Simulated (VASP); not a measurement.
# LaBi: structure and properties in VASP, part 3 of 5

How well does r2SCAN reproduce what experiment finds for LaBi? The cell is relaxed first, and properties follow on it. The start is a cell from a database of measured crystal structures.

VASP 6.6.1, plane waves and PAW; the level of theory is named at each step.

So far. Step 4 (Single point with fields (r2SCAN)): In this run the pressure is -0.02 GPa, small enough to go on. Step 5 (Bands along the symmetry lines (r2SCAN)): There is no gap at this level.

The database entry behind the starting cell differs from later determinations by our own check (about 0.2 % short), so it need not match the best structure at ambient conditions.

### Step 6. Total and projected DOS (r2SCAN)

Level of this step: r2SCAN; plane waves and PAW (La, Bi_d) (VASP).

Here the states are counted by energy and projected on the atoms. The mesh is finer than in the run before.

Input file INCAR:

```
SYSTEM = LaBi
PREC = Accurate
ENCUT = 400
EDIFF = 1E-06
NELM = 100
ISMEAR = -5
SIGMA = 0.2
LREAL = .FALSE.
ALGO = Normal
METAGGA = R2SCAN
LASPH = .TRUE.
NBANDS = 25
LORBIT = 11
LWAVE = .FALSE.
LCHARG = .FALSE.
KPAR = 2
NEDOS = 2001
```

Input file POSCAR:

```
LaBi
1.0
    0.0000000000      3.3276522019      3.3276522019
    3.3276522019      0.0000000000      3.3276522019
    3.3276522019      3.3276522019      0.0000000000
La Bi
1 1
Direct
    0.0000000000      0.0000000000      0.0000000000
    0.5000000000      0.5000000000      0.5000000000
```

Input file KPOINTS:

```
Automatic mesh
0
Gamma
9 9 9
0 0 0
```

The projector-augmented-wave data sets are La and Bi_d (PBE family, release 64).

Launch:

```sh
$ mpirun -np 2 vasp_std
```

What it wrote:

```text
[... set-up lines as in an earlier step ...]
 entering main loop
       N       E                     dE             d eps       ncg     rms          rms(c)
DAV:   1     0.171902827668E+03    0.17190E+03   -0.98535E+03  1806   0.122E+03
DAV:   2    -0.655063456725E+02   -0.23741E+03   -0.21904E+03  1858   0.284E+02
DAV:   3    -0.952769943434E+02   -0.29771E+02   -0.29054E+02  2118   0.124E+02
DAV:   4    -0.973623715327E+02   -0.20854E+01   -0.20750E+01  3186   0.311E+01
DAV:   5    -0.974003755478E+02   -0.38004E-01   -0.38007E-01  2320   0.330E+00    0.331E+00
DAV:   6    -0.908414105922E+02    0.65590E+01   -0.18975E+00  3109   0.118E+01    0.195E+00
DAV:   7    -0.908625829775E+02   -0.21172E-01   -0.24082E-01  2858   0.284E+00    0.998E-01
DAV:   8    -0.908807023040E+02   -0.18119E-01   -0.38006E-02  2984   0.121E+00    0.418E-01
DAV:   9    -0.908854485383E+02   -0.47462E-02   -0.18853E-02  2906   0.129E+00    0.113E-01
DAV:  10    -0.908852858385E+02    0.16270E-03   -0.14530E-03  3071   0.350E-01    0.426E-02
DAV:  11    -0.908852831300E+02    0.27085E-05   -0.21323E-04  2842   0.110E-01    0.171E-02
DAV:  12    -0.908852950855E+02   -0.11956E-04   -0.36682E-05  2943   0.374E-02    0.501E-03
DAV:  13    -0.908852979021E+02   -0.28166E-05   -0.84148E-06  3161   0.187E-02    0.343E-03
DAV:  14    -0.908852965904E+02    0.13117E-05   -0.13997E-06  1300   0.100E-02    0.357E-04
DAV:  15    -0.908852969713E+02   -0.38089E-06   -0.96978E-08  1095   0.319E-03
   1 F= -.90885297E+02 E0= -.90885297E+02  d E =0.000000E+00
 -----------------------------------------------------------------------------
|                                                                             |
|           W    W    AA    RRRRR   N    N  II  N    N   GGGG   !!!           |
|           W    W   A  A   R    R  NN   N  II  NN   N  G    G  !!!           |
|           W    W  A    A  R    R  N N  N  II  N N  N  G       !!!           |
|           W WW W  AAAAAA  RRRRR   N  N N  II  N  N N  G  GGG   !            |
|           WW  WW  A    A  R   R   N   NN  II  N   NN  G    G                |
|           W    W  A    A  R    R  N    N  II  N    N   GGGG   !!!           |
|                                                                             |
|     Tetrahedron method does not include variations of the Fermi             |
|     occupations, so forces and stress will be inaccurate. We suggest        |
|     using a different smearing scheme ISMEAR = 1 or 2 for metals in         |
|     relaxations.                                                            |
|                                                                             |
 -----------------------------------------------------------------------------
```

It took 1.9 min on 2 MPI ranks of AMD EPYC 7R43, shared host; peak memory 0.37 GiB.

OUTCAR, selected parts (step 6):

```text
   k-points           NKPTS =     35   k-points in BZ     NKDIM =     35   number of bands    NBANDS=     25

   NELECT =      26.0000    total number of electrons

 E-fermi :   6.6555

 k-point     1 :       0.0000    0.0000    0.0000
  band No.  band energies     occupation
    ...
      9     -10.6991      2.00000
     10      -4.2430      2.00000
     11       6.7499      1.96704
     12       6.7499      1.74510
     13       6.7499      1.74509
     14       7.9925      0.00000
     15       7.9925      0.00000
     16       7.9925      0.00000
     17       8.6165      0.00000
     18       8.6413      0.00000
    ...

  Total        0.0274783      0.0274783      0.0274783      0.0000000      0.0000000      0.0000000
  in kB        0.5973879      0.5973879      0.5973879      0.0000000      0.0000000      0.0000000
  external PRESSURE =       0.5973879 kB  Pullay stress =       0.0000000 kB

 POSITION                                       TOTAL-FORCE (eV/Angst)
 -----------------------------------------------------------------------------------
      0.00000      0.00000      0.00000         0.000000      0.000000      0.000000
      3.32765      3.32765      3.32765         0.000000      0.000000      0.000000
 -----------------------------------------------------------------------------------
    total drift:                               -0.000000     -0.000000      0.000000

  FREE ENERGIE OF THE ION-ELECTRON SYSTEM (eV)
  ---------------------------------------------------
  free  energy   TOTEN  =       -90.8852969713 eV

  energy  without entropy=      -90.8852969713  energy(sigma->0) =      -90.88529697

[... 6 parts as in an earlier step ...]

[... 10 further parts left out ...]
```

Flat bands give spikes narrower than the energy grid here, so the curve is not tabled. With tetrahedra the forces and stress of a metal are not exact derivatives of the energy.

Numbers from this step:

```yaml
scf_cycles: 15
irreducible_k_points: 35
free_energy_toten: -90.8853 eV
fermi_energy: 6.655 eV
pressure: 0.05974 GPa
dos_at_the_fermi_level: 0.02966 states/eV/cell
```

The finer mesh and the other smearing move the Fermi level by +0.01 eV from the 6×6×6 run, a small shift, which tests the Fermi level alone.

### Step 7. Band structure (r2SCAN + SOC)

This step: r2SCAN, spin-orbit coupling; plane waves and PAW (La, Bi_d) (VASP 6.6.1).

The mesh alone shows little of the dispersion and can miss band extrema, so KPOINTS_OPT adds a path through the symmetry points after the self-consistent cycle. Spin-orbit coupling needs spinors and the noncollinear program, where each band holds one electron.

Input file INCAR:

```
SYSTEM = LaBi
PREC = Accurate
ENCUT = 400
EDIFF = 1E-06
NELM = 100
ISMEAR = 1
SIGMA = 0.2
LREAL = .FALSE.
ALGO = Normal
METAGGA = R2SCAN
LASPH = .TRUE.
LNONCOLLINEAR = .TRUE.
MAGMOM = 0 0 0 0 0 0
NBANDS = 38
GGA_COMPAT = .FALSE.
LSORBIT = .TRUE.
LMAXMIX = 6
LORBIT = 11
LWAVE = .FALSE.
LCHARG = .FALSE.
KPAR = 2
```

POSCAR is that of step 6.

Input file KPOINTS:

```
Automatic mesh
0
Gamma
5 5 5
0 0 0
```

Input file KPOINTS_OPT:

```
Line mode
16
Line-mode
Reciprocal
  0.00000000   0.00000000   0.00000000 GAMMA
  0.50000000   0.00000000   0.50000000 X

  0.50000000   0.00000000   0.50000000 X
  0.50000000   0.25000000   0.75000000 W

  0.50000000   0.25000000   0.75000000 W
  0.37500000   0.37500000   0.75000000 K

  0.37500000   0.37500000   0.75000000 K
  0.00000000   0.00000000   0.00000000 GAMMA

  0.00000000   0.00000000   0.00000000 GAMMA
  0.50000000   0.50000000   0.50000000 L

  0.50000000   0.50000000   0.50000000 L
  0.62500000   0.25000000   0.62500000 U

  0.62500000   0.25000000   0.62500000 U
  0.50000000   0.25000000   0.75000000 W

  0.50000000   0.25000000   0.75000000 W
  0.50000000   0.50000000   0.50000000 L

  0.50000000   0.50000000   0.50000000 L
  0.37500000   0.37500000   0.75000000 K

  0.62500000   0.25000000   0.62500000 U
  0.50000000   0.00000000   0.50000000 X
```

Launch:

```sh
$ mpirun -np 2 vasp_ncl
```

What it wrote:

```text
[... set-up lines as in an earlier step ...]
 entering main loop
       N       E                     dE             d eps       ncg     rms          rms(c)
DAV:   1     0.233802423419E+03    0.23380E+03   -0.92391E+03   760   0.162E+03
DAV:   2    -0.444573085718E+02   -0.27826E+03   -0.26697E+03   896   0.412E+02
DAV:   3    -0.949145973435E+02   -0.50457E+02   -0.49656E+02  1064   0.217E+02
DAV:   4    -0.981094590424E+02   -0.31949E+01   -0.31794E+01  1308   0.549E+01
[...]
DAV:  98    -0.918919862441E+02    0.11382E-03   -0.28047E-03  1118   0.382E-01    0.175E-02
DAV:  99    -0.918919758398E+02    0.10404E-04   -0.88637E-04  1154   0.232E-01    0.110E-02
DAV: 100    -0.918919882951E+02   -0.12455E-04   -0.74990E-04  1134   0.199E-01
 -----------------------------------------------------------------------------
|                                                                             |
|           W    W    AA    RRRRR   N    N  II  N    N   GGGG   !!!           |
|           W    W   A  A   R    R  NN   N  II  NN   N  G    G  !!!           |
|           W    W  A    A  R    R  N N  N  II  N N  N  G       !!!           |
|           W WW W  AAAAAA  RRRRR   N  N N  II  N  N N  G  GGG   !            |
|           WW  WW  A    A  R   R   N   NN  II  N   NN  G    G                |
|           W    W  A    A  R    R  N    N  II  N    N   GGGG   !!!           |
|                                                                             |
|     The electronic self-consistency was not achieved in the given           |
|     number of steps (NELM). The forces and other quantities evaluated       |
|     might not be reliable so examine the results carefully. If you find     |
|     spurious results, we suggest increasing NELM, if you were close to      |
|     convergence or switching to a different ALGO or adjusting the           |
|     density mixing parameters otherwise.                                    |
|                                                                             |
 -----------------------------------------------------------------------------

   1 F= -.91891988E+02 E0= -.91890307E+02  d E =-.504319E-02  mag=    -0.0000     0.0000    -0.0000
 Start KPOINTS_OPT (optional k-point list driver)
k-point batch [1-10\160]
       N       E                     dE             ncg
DAV:   1     0.930009947713E+03   -0.16230E+03      768
DAV:   2    -0.194985258226E+04   -0.28799E+04      896
DAV:   3    -0.243292385590E+04   -0.48307E+03     1048
DAV:   4    -0.246685556020E+04   -0.33932E+02     1332
[...]
DAV:  11    -0.247068735753E+04   -0.21436E-04     1384
DAV:  12    -0.247068736087E+04   -0.33440E-05     1120
DAV:  13    -0.247068736133E+04   -0.45949E-06      920
[...]
k-point batch [151-160\160]
       N       E                     dE             ncg
DAV:   1     0.742672287705E+03   -0.59529E+04      768
DAV:   2    -0.198790459819E+04   -0.27306E+04      888
DAV:   3    -0.246575331346E+04   -0.47785E+03     1048
DAV:   4    -0.249715804229E+04   -0.31405E+02     1200
[...]
DAV:  11    -0.250076079777E+04   -0.98822E-05     1112
DAV:  12    -0.250076079934E+04   -0.15697E-05      978
DAV:  13    -0.250076079952E+04   -0.18027E-06      848
```

The job ended after 48 min (2 MPI ranks; peak memory 0.75 GiB).

From OUTCAR (step 7):

```text
 k-point     1 :       0.0000    0.0000    0.0000
  band No.  band energies     occupation
    ...
     18      -9.9685      1.00000
     19      -4.2159      1.00000
     20      -4.2159      1.00000
     21       5.5260      1.00000
     22       5.5260      1.00000
     23       7.1802     -0.00194
     24       7.1802     -0.00194
     25       7.1802     -0.00194
     26       7.1802     -0.00194
     27       7.9394     -0.00000
    ...

  Total       -0.0727915     -0.0727915     -0.0727915      0.0000000      0.0000000     -0.0000000
  in kB       -1.5825143     -1.5825143     -1.5825143      0.0000000      0.0000000     -0.0000000
  external PRESSURE =      -1.5825143 kB  Pullay stress =       0.0000000 kB

 POSITION                                       TOTAL-FORCE (eV/Angst)
 -----------------------------------------------------------------------------------
      0.00000      0.00000      0.00000        -0.000000     -0.000000     -0.000000
      3.32765      3.32765      3.32765         0.000000      0.000000      0.000000
 -----------------------------------------------------------------------------------
    total drift:                               -0.000000     -0.000000      0.000000

  FREE ENERGIE OF THE ION-ELECTRON SYSTEM (eV)
  ---------------------------------------------------
  free  energy   TOTEN  =       -91.8919882951 eV

  energy  without entropy=      -91.8869451063  energy(sigma->0) =      -91.89030723

 Spin-Orbit-Coupling matrix elements
 Ion:    1  E_soc:     -0.5724032
 Ion:    2  E_soc:     -1.5219554

 magnetization (x)
# of ion       s       p       d       f       tot
--------------------------------------------------
    1       -0.000   0.000   0.000   0.000  -0.000
    2        0.000   0.000   0.000   0.000   0.000
--------------------------------------------------
tot         -0.000   0.000   0.000   0.000   0.000

 magnetization (y)
# of ion       s       p       d       f       tot
--------------------------------------------------
    1        0.000   0.000   0.000   0.000   0.000
    2        0.000   0.000   0.000   0.000   0.000
--------------------------------------------------
tot          0.000   0.000   0.000   0.000   0.000

 magnetization (z)
# of ion       s       p       d       f       tot
--------------------------------------------------
    1        0.000   0.000  -0.000  -0.000   0.000
    2        0.000   0.000  -0.000   0.000   0.000
--------------------------------------------------
tot          0.000   0.000  -0.000  -0.000   0.000

[... 6 parts as in an earlier step ...]

[... 13 further parts left out ...]
[key lines of the parts left out:]
E-fermi :   6.7041
```

The electronic loop ended without reaching EDIFF, so its numbers are not used.

### Step 8. Volume scan with r2SCAN

This step: r2SCAN; plane waves and PAW (La, Bi_d) (VASP 6.6.1).

An equation of state needs energies on both sides of the minimum, all on one mesh and cutoff.

Input file INCAR:

```
SYSTEM = LaBi
PREC = Accurate
ENCUT = 400
EDIFF = 1E-06
NELM = 100
ISMEAR = 1
SIGMA = 0.2
LREAL = .FALSE.
ALGO = Normal
METAGGA = R2SCAN
LASPH = .TRUE.
NBANDS = 19
LORBIT = 11
LWAVE = .FALSE.
LCHARG = .FALSE.
KPAR = 2
ISIF = 2
```

Input file POSCAR:

```
LaBi
1.0
    0.0000000000      3.2597218716      3.2597218716
    3.2597218716      0.0000000000      3.2597218716
    3.2597218716      3.2597218716      0.0000000000
La Bi
1 1
Direct
    0.0000000000      0.0000000000      0.0000000000
    0.5000000000      0.5000000000      0.5000000000
```

Input file KPOINTS:

```
Automatic mesh
0
Gamma
6 6 6
0 0 0
```

Launch:

```sh
$ mpirun -np 2 vasp_std
```

What it wrote:

```text
[... set-up lines as in an earlier step ...]
 entering main loop
       N       E                     dE             d eps       ncg     rms          rms(c)
DAV:   1     0.183637694935E+03    0.18364E+03   -0.10207E+04   616   0.163E+03
DAV:   2    -0.654465727262E+02   -0.24908E+03   -0.24260E+03   728   0.363E+02
DAV:   3    -0.956024699180E+02   -0.30156E+02   -0.29365E+02   784   0.163E+02
DAV:   4    -0.972864898338E+02   -0.16840E+01   -0.16605E+01  1121   0.367E+01
DAV:   5    -0.973518083959E+02   -0.65319E-01   -0.65281E-01   864   0.525E+00    0.352E+00
DAV:   6    -0.907875968381E+02    0.65642E+01   -0.19670E+00  1053   0.159E+01    0.196E+00
DAV:   7    -0.908084854010E+02   -0.20889E-01   -0.30587E-01  1032   0.393E+00    0.105E+00
DAV:   8    -0.908274550849E+02   -0.18970E-01   -0.43306E-02  1120   0.164E+00    0.392E-01
DAV:   9    -0.908312239200E+02   -0.37688E-02   -0.22807E-02  1136   0.157E+00    0.106E-01
DAV:  10    -0.908311236418E+02    0.10028E-03   -0.19644E-03   981   0.403E-01    0.362E-02
DAV:  11    -0.908311216302E+02    0.20116E-05   -0.15506E-04  1096   0.127E-01    0.155E-02
DAV:  12    -0.908311264665E+02   -0.48363E-05   -0.76561E-05   981   0.754E-02    0.629E-03
DAV:  13    -0.908311282107E+02   -0.17441E-05   -0.88535E-06  1088   0.273E-02    0.320E-03
DAV:  14    -0.908311271177E+02    0.10929E-05   -0.20347E-06   805   0.161E-02    0.853E-04
DAV:  15    -0.908311273303E+02   -0.21259E-06   -0.14767E-07   607   0.582E-03
   1 F= -.90831127E+02 E0= -.90831913E+02  d E =0.235652E-02
```

The job ended after 47 s (2 MPI ranks; peak memory 0.29 GiB; 92 s of CPU time).

Parts of OUTCAR (step 8):

```text
   ENCUT  =  400.0 eV  29.40 Ry    5.42 a.u.   7.52  7.52  7.52*2*pi/ulx,y,z

   NELECT =      26.0000    total number of electrons

 E-fermi :   7.1533

 k-point     1 :       0.0000    0.0000    0.0000
  band No.  band energies     occupation
    ...
      6     -15.0224      2.00000
      7      -9.9148      2.00000
      8      -9.9148      2.00000
      9      -9.9148      2.00000
     10      -3.8160      2.00000
     11       7.3907     -0.07045
     12       7.3907     -0.07045
     13       7.3907     -0.07045
     14       8.6025     -0.00000
     15       8.6025     -0.00000
    ...

  Total        1.5885593      1.5885593      1.5885593      0.0000000      0.0000000      0.0000000
  in kB       36.7402738     36.7402738     36.7402738      0.0000000      0.0000000      0.0000000
  external PRESSURE =      36.7402738 kB  Pullay stress =       0.0000000 kB

 POSITION                                       TOTAL-FORCE (eV/Angst)
 -----------------------------------------------------------------------------------
      0.00000      0.00000      0.00000         0.000000      0.000000      0.000000
      3.25972      3.25972      3.25972        -0.000000     -0.000000     -0.000000
 -----------------------------------------------------------------------------------
    total drift:                                0.000000      0.000000      0.000000

  FREE ENERGIE OF THE ION-ELECTRON SYSTEM (eV)
  ---------------------------------------------------
  free  energy   TOTEN  =       -90.8311273303 eV

  energy  without entropy=      -90.8334838462  energy(sigma->0) =      -90.83191284

[... 4 parts as in an earlier step ...]

[... 12 further parts left out ...]
```

The scan keeps the cell's shape and the fractional positions fixed.

Numbers from this step:

| Item | Value |
| --- | --- |
| bands | 19 |
| irreducible k-points | 16 |
| free energy (TOTEN) | -90.8311 eV |
| energy at zero smearing | -90.8319 eV |
| Fermi energy | 7.153 eV |
| pressure | 3.674 GPa |

The pressure here is 3.67 GPa.

### Getting the failed run to converge

The band run in step 7 didn't reach self-consistency in the 100 steps that NELM allowed. Late in its longest cycle it stood at:

```text
DAV:  98    -0.918919862441E+02    0.11382E-03   -0.28047E-03  1118   0.382E-01    0.175E-02
DAV:  99    -0.918919758398E+02    0.10404E-04   -0.88637E-04  1154   0.232E-01    0.110E-02
DAV: 100    -0.918919882951E+02   -0.12455E-04   -0.74990E-04  1134   0.199E-01
```

VASP says so:

```text
 -----------------------------------------------------------------------------
|                                                                             |
|           W    W    AA    RRRRR   N    N  II  N    N   GGGG   !!!           |
|           W    W   A  A   R    R  NN   N  II  NN   N  G    G  !!!           |
|           W    W  A    A  R    R  N N  N  II  N N  N  G       !!!           |
|           W WW W  AAAAAA  RRRRR   N  N N  II  N  N N  G  GGG   !            |
|           WW  WW  A    A  R   R   N   NN  II  N   NN  G    G                |
|           W    W  A    A  R    R  N    N  II  N    N   GGGG   !!!           |
|                                                                             |
|     The electronic self-consistency was not achieved in the given           |
|     number of steps (NELM). The forces and other quantities evaluated       |
|     might not be reliable so examine the results carefully. If you find     |
|     spurious results, we suggest increasing NELM, if you were close to      |
|     convergence or switching to a different ALGO or adjusting the           |
|     density mixing parameters otherwise.                                    |
|                                                                             |
 -----------------------------------------------------------------------------
```

The new tries, beside the failed run:

| run | outcome | wall time |
| --- | --- | --- |
| first run | not converged after 100 cycles | 48 min |
| the same settings | not converged after 100 cycles | 7.9 min |
| more electronic steps | converged after 104 cycles | 8.1 min |

The first run was on 2 MPI ranks of AMD EPYC 7R43 (Zen 3), shared host. The new runs used another build of VASP 6.6.1, on 16 MPI ranks of AMD EPYC (Zen 4) in a virtual machine, shared host. The input that worked differs from the first in these lines:

```diff
-NELM = 100
+NELM = 400
```

VASP rounds the bands to 40 for these ranks. Started by `mpirun -np 16 vasp_ncl`, it ends with:

```text
DAV: 102    -0.918915771418E+02    0.42947E-03   -0.11510E-04  1328   0.950E-02    0.777E-03
DAV: 103    -0.918915761261E+02    0.10157E-05   -0.13764E-05  1328   0.240E-02    0.143E-02
DAV: 104    -0.918915758838E+02    0.24229E-06   -0.64903E-07  1056   0.657E-03
   1 F= -.91891576E+02 E0= -.91889893E+02  d E =-.504876E-02  mag=    -0.0000     0.0000    -0.0000
```

Among its results: energy -91.8899 eV; no gap; pressure -0.21 GPa. A cycle that is hard to converge can have several self-consistent states close together, and this doesn't show that it found the lowest.

(Continued in part 4 of 5.)

[Lines on the potential files, build, host, timing and source positions are cut from VASP's logs without a mark.]

[Logs are printed without paths, hosts, clocks, repeated set-up lines and the standing remarks that a program may print on its own settings, such as how far it seeks lower states.]

[Hosts, paths, dates, database ids (printed as entryN), source tags and the programs' standing remarks are cut or masked in the printed files.]

[In band tables of VASP the shares of atoms and orbitals are scaled to a sum of 1 inside the atoms' spheres.]
